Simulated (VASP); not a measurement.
Crystal: Ga.

```
CELL_PARAMETERS angstrom
2.26150 -3.83050 0.00000
2.26150 3.83050 0.00000
0.00000 0.00000 4.52400
ATOMIC_POSITIONS crystal
Ga 0.84510 0.15490 0.08100
Ga 0.65490 0.34510 0.58100
Ga 0.15490 0.84510 0.91900
Ga 0.34510 0.65490 0.41900
```

```yaml
Program: VASP 6.6.1
Task: relaxation of cell and atoms
Functional: PBE
Potentials_or_basis: VASP PAW PBE potentials, recommended
Cutoff: 200 eV
k_mesh: 12 × 12 × 10
Occupations: gaussian, width 0.1 eV
Spin: no spin polarisation
```

At the start: pressure -64.4 GPa; volume 19.59 Å³/atom.

Task: Where does the relaxation end?

Result: After 23 steps the energy has fallen by 759.6 meV/atom and the volume is 15.83 Å³/atom (-19.2 %); space group Cmce (No. 64).

The path:
```
step  energy change (eV)  largest force (eV/Å)  pressure (GPa)  volume (Å³)
   1              0.0000                0.0256          -64.42        78.38
   2            115.1991               10.0983         2397.95        18.67
   3             -3.0021                0.0755           -6.46        64.84
   4             -3.0222                0.0795           -3.91        64.23
   5             -3.0329                0.0855            0.13        63.32
   6             -3.0320                0.0839           -1.10        63.60
   7             -3.0332                0.1777           -1.19        63.56
   8             -3.0363                0.0840           -1.14        63.58
   9             -3.0340                0.0322            2.36        62.79
  10             -3.0376                0.0628            0.16        63.29
  11             -3.0380                0.0269            0.03        63.31
  12             -3.0380                0.0276            0.00        63.32
  13             -3.0381                0.0156           -0.09        63.33
  14             -3.0381                0.0157           -0.08        63.33
  15             -3.0382                0.0125            0.12        63.29
  16             -3.0382                0.0119            0.17        63.28
  17             -3.0382                0.0117            0.10        63.29
  18             -3.0383                0.0127            0.00        63.32
  19             -3.0383                0.0136           -0.02        63.32
  20             -3.0383                0.0074           -0.03        63.32
  21             -3.0383                0.0015           -0.03        63.32
  22             -3.0383                0.0002            0.09        63.31
  23             -3.0383                0.0006            0.00        63.31
```

Final structure:
```
CELL_PARAMETERS angstrom
2.09567 -3.58662 0.00000
2.09567 3.58662 0.00000
0.00000 0.00000 4.21175
ATOMIC_POSITIONS crystal
Ga 0.84559 0.15441 0.08326
Ga 0.65441 0.34559 0.58326
Ga 0.15441 0.84559 0.91674
Ga 0.34559 0.65441 0.41674
```

Caveat: the volume moved by over fifteen percent; the volume moved by -19 % from the deposited cell, more than functionals usually miss.

Timing: the PBE cell relaxation behind this (4 atoms in its input) took 30 min of wall time on one MPI rank of AMD EPYC 7R13 (Zen 3). Command: `mpirun -np 1 vasp_std > vasp.out`. The host was shared with other jobs.

A closer look at the VASP input:

A setting needs another look in the VASP run above. ENCUT = 200 eV lies below the default cutoff (ENMAX) of the Ga_d potential. An incomplete basis shows most in the stress, where it acts as a false pressure (Pulay stress), and so also in a relaxed cell. The usual choice for stresses is about 1.3 times the largest ENMAX.

The run was repeated with this line in the INCAR, all else as before:

```
ENCUT = 380
```

|  | first run | second run |
| --- | --- | --- |
| relaxed volume per atom (Å³) | 15.83 | 20.18 |
| relaxed length of the first cell vector (Å) | 4.154 | 4.488 |
| relaxed length of the third cell vector (Å) | 4.212 | 4.578 |

With the change the relaxed volume per atom grows by 4.35 Å³ (27 %). As far as this setting goes, the second run's values are the better ones. The other settings and the input cell are as before, and weren't tested.

Both runs used VASP 6.6.1, the later one in a build with local bug fixes that don't change this comparison. The second took 32 min on one core of an Intel Xeon Platinum 8375C, on a shared host.
